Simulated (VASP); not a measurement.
# A single sheet of CrBr2: what the settings do to the work function, part 3 of 5

Wanted: the error that each setting leaves in the work function or ionisation potential of a single sheet of CrBr2.

VASP 6.6.1, plane waves and PAW; the level of theory is named at each step.

Still holding for the runs below: The cell holds one magnetic atom, so no antiferromagnetic order fits into it.

So far, highest filled level below the vacuum (eV): step 2 (the base run) 5.07; step 3 (another mesh, mesh points along a 3, k-mesh 3×3×1) 5.13.

### Step 7. Another vacuum, vacuum width 5

Level of this step: PBEsol, spin-polarised from a ferromagnetic start (one magnetic atom a cell); plane waves and PAW (Br, Cr) (VASP).

Too little vacuum lets the faces of neighbouring images overlap, and too much only costs plane waves.

Input file INCAR:

```
SYSTEM = CrBr2
PREC = Normal
ENCUT = 350
EDIFF = 1E-06
NELM = 120
ISMEAR = 0
SIGMA = 0.05
LREAL = .FALSE.
ALGO = Normal
GGA = PS
NBANDS = 17
ISPIN = 2
MAGMOM = 0 0 3
LMAXMIX = 4
LORBIT = 11
LWAVE = .FALSE.
LCHARG = .FALSE.
KPAR = 4
IDIPOL = 3
LDIPOL = .TRUE.
DIPOL = 0.5 0.5 0.5
LVHAR = .TRUE.
LVACPOTAV = .TRUE.
```

Input file POSCAR:

```
CrBr2
1.0
    4.1683699850      0.0000000000      0.0000000000
    2.5597016450      3.2898686630      0.0000000000
    0.0000000000      0.0000000000      8.0160792955
Br Cr
2 1
Direct
    0.5260881120      0.5260881120      0.6881268376
    0.2798100870      0.2798100870      0.3118731624
    0.9029490990      0.9029490990      0.5000000000
```

Input file KPOINTS:

```
Automatic mesh
0
Gamma
8 8 1
0 0 0
```

The projector-augmented-wave data sets are Br and Cr (PBE family, release 64).

Started as:

```bash
mpirun -np 4 vasp_std
```

Log:

```text
[... set-up lines as in an earlier step ...]
 entering main loop
       N       E                     dE             d eps       ncg     rms          rms(c)
DAV:   1     0.125097640457E+03    0.12510E+03   -0.59780E+03  1428   0.712E+02
DAV:   2     0.775855735914E+00   -0.12432E+03   -0.11686E+03  1553   0.185E+02
DAV:   3    -0.151441350180E+02   -0.15920E+02   -0.15632E+02  2013   0.774E+01
[... 10 lines left out ...]
DAV:  14    -0.154644876827E+02   -0.85651E-05   -0.84520E-06  1529   0.179E-02    0.622E-03
DAV:  15    -0.154644915973E+02   -0.39146E-05   -0.42995E-06  1511   0.132E-02    0.387E-03
DAV:  16    -0.154644922516E+02   -0.65428E-06   -0.71453E-07  1218   0.639E-03
 -----------------------------------------------------------------------------
|                                                                             |
|           W    W    AA    RRRRR   N    N  II  N    N   GGGG   !!!           |
|           W    W   A  A   R    R  NN   N  II  NN   N  G    G  !!!           |
|           W    W  A    A  R    R  N N  N  II  N N  N  G       !!!           |
|           W WW W  AAAAAA  RRRRR   N  N N  II  N  N N  G  GGG   !            |
|           WW  WW  A    A  R   R   N   NN  II  N   NN  G    G                |
|           W    W  A    A  R    R  N    N  II  N    N   GGGG   !!!           |
|                                                                             |
|     The minimum charge density times volume of the cell along the axis      |
|     of the dipole correction is larger 1E-1, which could mean that your     |
|     workfunction is not accurate as there is no field free region in        |
|     your cell. Please consider either increasing the size of your cell      |
|     along the dipole correction (vacuum dimension) or perhaps               |
|     increasing the precision of your calculation.                           |
|                                                                             |
 -----------------------------------------------------------------------------

 [... a notice as in an earlier step ...]

   1 F= -.15464492E+02 E0= -.15464492E+02  d E =-.201485E-13  mag=     4.0000
 -----------------------------------------------------------------------------
|                                                                             |
|           W    W    AA    RRRRR   N    N  II  N    N   GGGG   !!!           |
|           W    W   A  A   R    R  NN   N  II  NN   N  G    G  !!!           |
|           W    W  A    A  R    R  N N  N  II  N N  N  G       !!!           |
|           W WW W  AAAAAA  RRRRR   N  N N  II  N  N N  G  GGG   !            |
|           WW  WW  A    A  R   R   N   NN  II  N   NN  G    G                |
|           W    W  A    A  R    R  N    N  II  N    N   GGGG   !!!           |
|                                                                             |
|     The minimum charge density times volume of the cell along the axis      |
|     of the dipole correction is larger 1E-1, which could mean that your     |
|     workfunction is not accurate as there is no field free region in        |
|     your cell. Please consider either increasing the size of your cell      |
|     along the dipole correction (vacuum dimension) or perhaps               |
|     increasing the precision of your calculation.                           |
|                                                                             |
 -----------------------------------------------------------------------------

 [... a notice as in an earlier step ...]
```

The job ended after 5 s (4 MPI ranks of Intel Xeon 6975P-C (Granite Rapids), shared host; peak memory 0.65 GiB).

From OUTCAR (step 7):

```text
   ENCUT  =  350.0 eV  25.72 Ry    5.07 a.u.   6.36  6.36 12.23*2*pi/ulx,y,z

   NELECT =      20.0000    total number of electrons

 E-fermi :   0.5474
[... 9 lines left out ...]
     12       0.2288      1.00000
     13       1.2396      0.00000
     14       2.9146      0.00000
     15       3.9849      0.00000
     16       6.5180      0.00000
     17       6.6146      0.00000

 k-point     2 :       0.1250    0.0000    0.0000
  band No.  band energies     occupation
    ...
      8      -2.3137      1.00000
      9      -0.8975      1.00000
     10      -0.6999      1.00000
     11      -0.4876      1.00000
     12       0.1258      1.00000
     13       0.9615      0.00000
     14       3.4466      0.00000
     15       4.4552      0.00000
     16       6.3610      0.00000
     17       7.1667      0.00000

  Total       -1.1709727     -1.6531133     -1.2152799      0.3098367     -0.1597846     -0.3267736
  in kB      -17.0667389    -24.0938597    -17.7125085      4.5158202     -2.3288349     -4.7626729
  external PRESSURE =     -19.6243691 kB  Pullay stress =       0.0000000 kB

 POSITION                                       TOTAL-FORCE (eV/Angst)
 -----------------------------------------------------------------------------------
      3.53956      1.73076      5.51608        -0.100295     -0.049042     -0.374116
      1.88258      0.92054      2.50000         0.100295      0.049042      0.374116
      6.07511      2.97058      4.00804        -0.000000     -0.000000      0.000000
 -----------------------------------------------------------------------------------
    total drift:                                0.000040      0.000020      0.000031

  FREE ENERGIE OF THE ION-ELECTRON SYSTEM (eV)
  ---------------------------------------------------
  free  energy   TOTEN  =       -15.4644922516 eV

  energy  without entropy=      -15.4644922516  energy(sigma->0) =      -15.46449225

 magnetization (x)
# of ion       s       p       d       tot
------------------------------------------
    1        0.000  -0.040   0.009  -0.030
    2        0.000  -0.040   0.009  -0.030
    3        0.058   0.034   3.662   3.754
--------------------------------------------------
tot          0.059  -0.045   3.681   3.695

[... 5 parts as in an earlier step ...]

[... 17 further parts left out ...]
```

This step gave:

```
electronic cycles              : 16
Fermi energy                   : 0.5474 eV
gap on the k-mesh              : 0.4976 eV
least direct gap on the k-mesh : 0.6141 eV
```

Force by atom:

```
atom  x (eV/Å)  y (eV/Å)  z (eV/Å)   size
 Br1    -0.100    -0.049    -0.374  0.390
 Br2     0.100     0.049     0.374  0.390
 Cr3     0.000     0.000     0.000  0.000
```

The program found no flat vacuum in this gap and printed no vacuum level, so no level below the vacuum can be given.

### Step 8. Another vacuum, vacuum width 8

INCAR is that of step 7.

Input file POSCAR:

```
CrBr2
1.0
    4.1683699850      0.0000000000      0.0000000000
    2.5597016450      3.2898686630      0.0000000000
    0.0000000000      0.0000000000     11.0160792955
Br Cr
2 1
Direct
    0.5260881120      0.5260881120      0.6368944075
    0.2798100870      0.2798100870      0.3631055925
    0.9029490990      0.9029490990      0.5000000000
```

KPOINTS is that of step 7.

Started as:

```bash
mpirun -np 4 vasp_std
```

Log:

```text
[... set-up lines as in an earlier step ...]
 entering main loop
       N       E                     dE             d eps       ncg     rms          rms(c)
DAV:   1     0.134407188266E+03    0.13441E+03   -0.56142E+03  1428   0.671E+02
DAV:   2     0.477648728547E+01   -0.12963E+03   -0.12116E+03  1572   0.181E+02
DAV:   3    -0.149402212873E+02   -0.19717E+02   -0.19269E+02  2048   0.790E+01
DAV:   4    -0.156500254786E+02   -0.70980E+00   -0.70830E+00  1644   0.190E+01
[...]
DAV:  18    -0.154625976662E+02   -0.32525E-05   -0.72451E-07  1341   0.482E-03    0.155E-03
DAV:  19    -0.154625989855E+02   -0.13193E-05   -0.28900E-07  1446   0.278E-03    0.484E-04
DAV:  20    -0.154625991070E+02   -0.12158E-06   -0.56807E-08  1438   0.164E-03
 [... a notice as in an earlier step ...]

   1 F= -.15462599E+02 E0= -.15462599E+02  d E =-.168589E-12  mag=     4.0000
```

Wall time 7.4 s (4 MPI ranks); peak memory 0.77 GiB.

From OUTCAR (step 8):

```text
  Total       -1.1950920     -1.6476938     -1.1802782      0.2908543     -0.1583629     -0.3238662
  in kB      -12.6747690    -17.4749208    -12.5176587      3.0847089     -1.6795473     -3.4348225
  external PRESSURE =     -14.2224495 kB  Pullay stress =       0.0000000 kB

 POSITION                                       TOTAL-FORCE (eV/Angst)
 -----------------------------------------------------------------------------------
      3.53956      1.73076      7.01608        -0.107338     -0.052486     -0.377871
      1.88258      0.92054      4.00000         0.107338      0.052486      0.377871
      6.07511      2.97058      5.50804         0.000000      0.000000      0.000000
 -----------------------------------------------------------------------------------
    total drift:                                0.000084      0.000041      0.000061

  FREE ENERGIE OF THE ION-ELECTRON SYSTEM (eV)
  ---------------------------------------------------
  free  energy   TOTEN  =       -15.4625991070 eV

  energy  without entropy=      -15.4625991070  energy(sigma->0) =      -15.46259911

[... 2 parts as in an earlier step ...]

[... 2 further parts left out ...]
[key lines of the parts left out:]
E-fermi :  -0.9263
```

Against the base run its depth below the vacuum changes by -0.01 eV and the energy by -0.1 meV an atom.

### Step 9. Another vacuum, vacuum width 24

INCAR is that of step 8.

Input file POSCAR:

```
CrBr2
1.0
    4.1683699850      0.0000000000      0.0000000000
    2.5597016450      3.2898686630      0.0000000000
    0.0000000000      0.0000000000     27.0160792955
Br Cr
2 1
Direct
    0.5260881120      0.5260881120      0.5558200778
    0.2798100870      0.2798100870      0.4441799222
    0.9029490990      0.9029490990      0.5000000000
```

KPOINTS is that of step 8.

Started as:

```bash
mpirun -np 4 vasp_std
```

Log:

```text
[... set-up lines as in an earlier step ...]
 entering main loop
       N       E                     dE             d eps       ncg     rms          rms(c)
DAV:   1     0.147918878920E+03    0.14792E+03   -0.46172E+03  1428   0.576E+02
DAV:   2     0.105826475143E+02   -0.13734E+03   -0.12967E+03  1850   0.167E+02
DAV:   3    -0.145779581433E+02   -0.25161E+02   -0.24525E+02  2084   0.766E+01
DAV:   4    -0.156424591564E+02   -0.10645E+01   -0.10617E+01  1815   0.219E+01
[...]
DAV:  30    -0.154619962207E+02   -0.28899E-05   -0.31414E-08  1441   0.151E-03    0.105E-04
DAV:  31    -0.154619981499E+02   -0.19292E-05   -0.23863E-08  1469   0.141E-03    0.770E-05
DAV:  32    -0.154619989369E+02   -0.78694E-06   -0.82812E-09  1573   0.868E-04
 [... a notice as in an earlier step ...]

   1 F= -.15461999E+02 E0= -.15461999E+02  d E =-.157201E-12  mag=     4.0000
```

It took 29 s on 4 MPI ranks; peak memory 1.4 GiB.

OUTCAR, selected parts (step 9):

```text
  Total       -1.1945971     -1.6466621     -1.1832160      0.2905093     -0.1584501     -0.3240443
  in kB       -5.1661250     -7.1211139     -5.1169066      1.2563294     -0.6852292     -1.4013541
  external PRESSURE =      -5.8013818 kB  Pullay stress =       0.0000000 kB

 POSITION                                       TOTAL-FORCE (eV/Angst)
 -----------------------------------------------------------------------------------
      3.53956      1.73076     15.01608        -0.107579     -0.052604     -0.376138
      1.88258      0.92054     12.00000         0.107579      0.052604      0.376138
      6.07511      2.97058     13.50804         0.000000      0.000000      0.000000
 -----------------------------------------------------------------------------------
    total drift:                                0.000106      0.000052      0.000078

  FREE ENERGIE OF THE ION-ELECTRON SYSTEM (eV)
  ---------------------------------------------------
  free  energy   TOTEN  =       -15.4619989369 eV

  energy  without entropy=      -15.4619989369  energy(sigma->0) =      -15.46199894

[... 2 parts as in an earlier step ...]

[... 2 further parts left out ...]
[key lines of the parts left out:]
E-fermi :  -3.2417
```

Against the base run its depth below the vacuum changes by +0.00 eV and the energy by +0.1 meV an atom.

### Step 10. Side by side

Times are for 4 MPI ranks of Intel Xeon 6975P-C (Granite Rapids), shared host. Results by setting:

```
no.  vacuum width  electronic cycles  pressure (GPa)  VBM (eV)  CBM (eV)  gap on the k-mesh (eV)   time  memory (GiB)
  1             5                 16          -1.962    0.2989    0.7965                  0.4976    5 s          0.65
  2             8                 20          -1.422    -1.157   -0.6834                  0.4731  7.4 s          0.77
  3            24                 32         -0.5801    -3.477    -3.005                  0.4714   29 s           1.4
```

### Step 11. A lower cutoff, ENCUT 210

A lower cutoff is cheaper, and the test is whether a potential difference survives it better than the total energy.

INCAR, as its differences from that of step 9:

```diff
@@ -2,3 +2,3 @@
 PREC = Normal
-ENCUT = 350
+ENCUT = 210
 EDIFF = 1E-06
```

Input file POSCAR:

```
CrBr2
1.0
    4.1683699850      0.0000000000      0.0000000000
    2.5597016450      3.2898686630      0.0000000000
    0.0000000000      0.0000000000     18.0160793074
Br Cr
2 1
Direct
    0.5260881120      0.5260881120      0.5837052070
    0.2798100870      0.2798100870      0.4162947930
    0.9029490990      0.9029490990      0.5000000000
```

KPOINTS is that of step 9.

Started as:

```bash
mpirun -np 4 vasp_std
```

Log:

```text
[... set-up lines as in an earlier step ...]
 entering main loop
       N       E                     dE             d eps       ncg     rms          rms(c)
DAV:   1     0.111669243561E+03    0.11167E+03   -0.41473E+03  1437   0.415E+02
DAV:   2    -0.655482081059E+00   -0.11232E+03   -0.10712E+03  2015   0.158E+02
DAV:   3    -0.152888697544E+02   -0.14633E+02   -0.14486E+02  1910   0.590E+01
DAV:   4    -0.156507547553E+02   -0.36189E+00   -0.36152E+00  1819   0.127E+01
[...]
DAV:  23    -0.154393713455E+02   -0.38502E-05   -0.14734E-07  1434   0.191E-03    0.279E-04
DAV:  24    -0.154393725274E+02   -0.11819E-05   -0.63308E-08  1398   0.142E-03    0.128E-04
DAV:  25    -0.154393731511E+02   -0.62371E-06   -0.14045E-08  1433   0.737E-04
 [... a notice as in an earlier step ...]

   1 F= -.15439373E+02 E0= -.15439373E+02  d E =-.426965E-12  mag=     4.0000
```

Wall time 6.4 s (4 MPI ranks); peak memory 0.67 GiB; 23 s of CPU time.

From OUTCAR (step 11):

```text
  Total       -2.3227517     -2.7390236     -2.2456573      0.2675077     -0.1449096     -0.2963528
  in kB      -15.0628887    -17.7623840    -14.5629367      1.7347695     -0.9397288     -1.9218283
  external PRESSURE =     -15.7960698 kB  Pullay stress =       0.0000000 kB

 POSITION                                       TOTAL-FORCE (eV/Angst)
 -----------------------------------------------------------------------------------
      3.53956      1.73076     10.51608        -0.098789     -0.048305     -0.376351
      1.88258      0.92054      7.50000         0.098789      0.048305      0.376351
      6.07511      2.97058      9.00804         0.000000      0.000000      0.000000
 -----------------------------------------------------------------------------------
    total drift:                               -0.000232     -0.000113     -0.000399

  FREE ENERGIE OF THE ION-ELECTRON SYSTEM (eV)
  ---------------------------------------------------
  free  energy   TOTEN  =       -15.4393731511 eV

  energy  without entropy=      -15.4393731511  energy(sigma->0) =      -15.43937315

 magnetization (x)
# of ion       s       p       d       tot
------------------------------------------
    1        0.001  -0.039   0.009  -0.029
    2        0.001  -0.039   0.009  -0.029
    3        0.058   0.034   3.677   3.769
--------------------------------------------------
tot          0.059  -0.045   3.695   3.710

[... 1 part as in an earlier step ...]

[... 2 further parts left out ...]
[key lines of the parts left out:]
E-fermi :  -2.4433
```

Numbers from this step:

```
electronic cycles                                 : 25
free energy (TOTEN)                               : -15.44 eV
Fermi energy                                      : -2.443 eV
dipole moment                                     : 0, 0, -6.00e-6 e·Å
vacuum levels                                     : 2.378, 2.378 eV
ionisation potentials of the upper and lower face : 5.068, 5.068 eV
electron affinities of the upper and lower face   : 4.593, 4.593 eV
highest filled level below the vacuum             : 5.068 eV
gap on the k-mesh                                 : 0.4759 eV
least direct gap on the k-mesh                    : 0.6244 eV
```

Against the base run its depth below the vacuum changes by -0.00 eV and the energy by +7.6 meV an atom.

### Correction: LASPH was left off

The input of the single point in step 7 doesn't set LASPH, which is off by default. Inside the PAW spheres, exchange and correlation then miss part of what the density's non-spherical shape contributes. That usually matters most for d and f shells, such as those of Cr, and VASP doesn't warn of it.

The rerun turns LASPH on. Its thresholds are tighter too, and the first input is also run with tightened thresholds, to tell their effect from the setting's. Changes to INCAR:

```diff
-EDIFF = 1E-06
+EDIFF = 1E-08
-NELM = 120
+NELM = 300
+LASPH = .TRUE.
```

The runs of the test:

| run | LASPH | gap (eV) | direct gap (eV) | wall time |
| --- | --- | --- | --- | --- |
| first run | off | 0.498 | 0.614 | 5 s |
| tighter thresholds | off | 0.497 | 0.614 | 11 s |
| rerun | on | 0.551 | 0.665 | 11 s |

The first run was on 4 MPI ranks of Intel Xeon 6975P-C (Granite Rapids), shared host. The new runs used another build of VASP 6.6.1, on 4 MPI ranks of AMD EPYC (Zen 4) in a virtual machine, shared host.

Other runs of this study shared this setting, and were rerun too:

| run | quantity | first | rerun | wall time, on various hosts |
| --- | --- | --- | --- | --- |
| PBEsol single point, third cell vector 11.016 Å (step 8), with tighter thresholds too in the rerun | gap (eV) | 0.473 | 0.526 | 7.4 s (4 ranks) → 17 s (4 ranks) |
|  | largest force (eV/Å) | 0.396 | 0.389 |  |
| PBEsol single point, third cell vector 27.016 Å (step 9), with tighter thresholds too in the rerun | gap (eV) | 0.471 | 0.524 | 29 s (4 ranks) → 79 s (4 ranks) |
|  | largest force (eV/Å) | 0.395 | 0.388 |  |

The gap goes from 0.498 to 0.551 eV (+10.7 %) and the direct gap goes from 0.614 to 0.665 eV (+8.3 %). These values supersede the first ones. Other numbers and conclusions above still rest on the first settings, and may be off too.

### A fault in the set-up: LASPH was left off

The input of the single point in step 11 doesn't set LASPH, which is off by default. Inside the PAW spheres, exchange and correlation then miss part of what the density's non-spherical shape contributes. That usually matters most for d and f shells, such as those of Cr, and VASP doesn't warn of it.

The log of the same run has this warning:

```text
|     Did not find any points to average over, which means that no vacuum     |
|     field-free region was found. Please increase the size of  your cell     |
|     in the dimension of the dipole correction to obtain accurate            |
|     workfunction values.                                                    |
```

Levels are measured from the potential in the vacuum, so it has to be flat there. Widening the vacuum shows whether it was wide enough.

The rerun turns LASPH on and has 16 Å more vacuum, with the slab unchanged. Its thresholds are tighter too, and the first input is also run with tightened thresholds, to tell their effect from the setting's. Gentler mixing helps it to converge. Changes to INCAR:

```diff
-EDIFF = 1E-06
+EDIFF = 1E-08
-NELM = 120
+NELM = 500
+AMIN = 0.01
+AMIX = 0.1
+BMIX = 1
+AMIX_MAG = 0.4
+BMIX_MAG = 1
+LASPH = .TRUE.
```

Before and after:

| run | LASPH | cell height (Å) | gap (eV) | direct gap (eV) | wall time |
| --- | --- | --- | --- | --- | --- |
| first run | off | 18.0 | 0.476 | 0.624 | 6.4 s |
| tighter thresholds and a steadier solver | off | 18.0 | 0.476 | 0.624 | 34 s |
| test | on | 26.0 | 0.529 | 0.675 | 62 s |
| rerun | on | 34.0 | 0.529 | 0.676 | 74 s |

The last two rows agree within 0.001 eV, so these results are converged in these settings to about that. The rerun's log still has the warning on the vacuum. The first run was on 4 MPI ranks of Intel Xeon 6975P-C (Granite Rapids), shared host. The new runs used another build of VASP 6.6.1, on 4 MPI ranks of AMD EPYC (Zen 3) in a virtual machine, shared host.

Other runs of this study shared this setting, and were rerun too:

| run | quantity | first | rerun | wall time, on various hosts |
| --- | --- | --- | --- | --- |
| PBEsol single point, 8×8×1 mesh, ENCUT 350 eV, SIGMA 0.05 eV, with tighter thresholds too in the rerun | gap (eV) | 0.471 | 0.524 | 15 s (4 ranks) → 3.5 min (4 ranks) |
|  | valence top below the vacuum, lower face (eV) | 5.072 | 5.081 |  |
| PBEsol single point, 8×8×1 mesh, ENCUT 350 eV, SIGMA 0.02 eV, with tighter thresholds too in the rerun | gap (eV) | 0.471 | 0.524 | 15 s (4 ranks) → 3.6 min (4 ranks) |
|  | valence top below the vacuum, lower face (eV) | 5.072 | 5.081 |  |

The gap goes from 0.476 to 0.529 eV (+11.1 %) and the direct gap goes from 0.624 to 0.676 eV (+8.2 %). The new values replace the first ones. The other numbers above are still those of the first settings.

(Continued in part 4 of 5.)

[Lines on the potential files, build, host, timing and source positions are cut from VASP's logs without a mark.]

[Logs are printed without paths, hosts, clocks, repeated set-up lines and the standing remarks that a program may print on its own settings, such as how far it seeks lower states.]

[Hosts, paths, dates, database ids (printed as entryN), source tags and the programs' standing remarks are cut or masked in the printed files.]

[Runs that stopped without an error message from VASP are left out.]

[In band tables of VASP the shares of atoms and orbitals are scaled to a sum of 1 inside the atoms' spheres.]
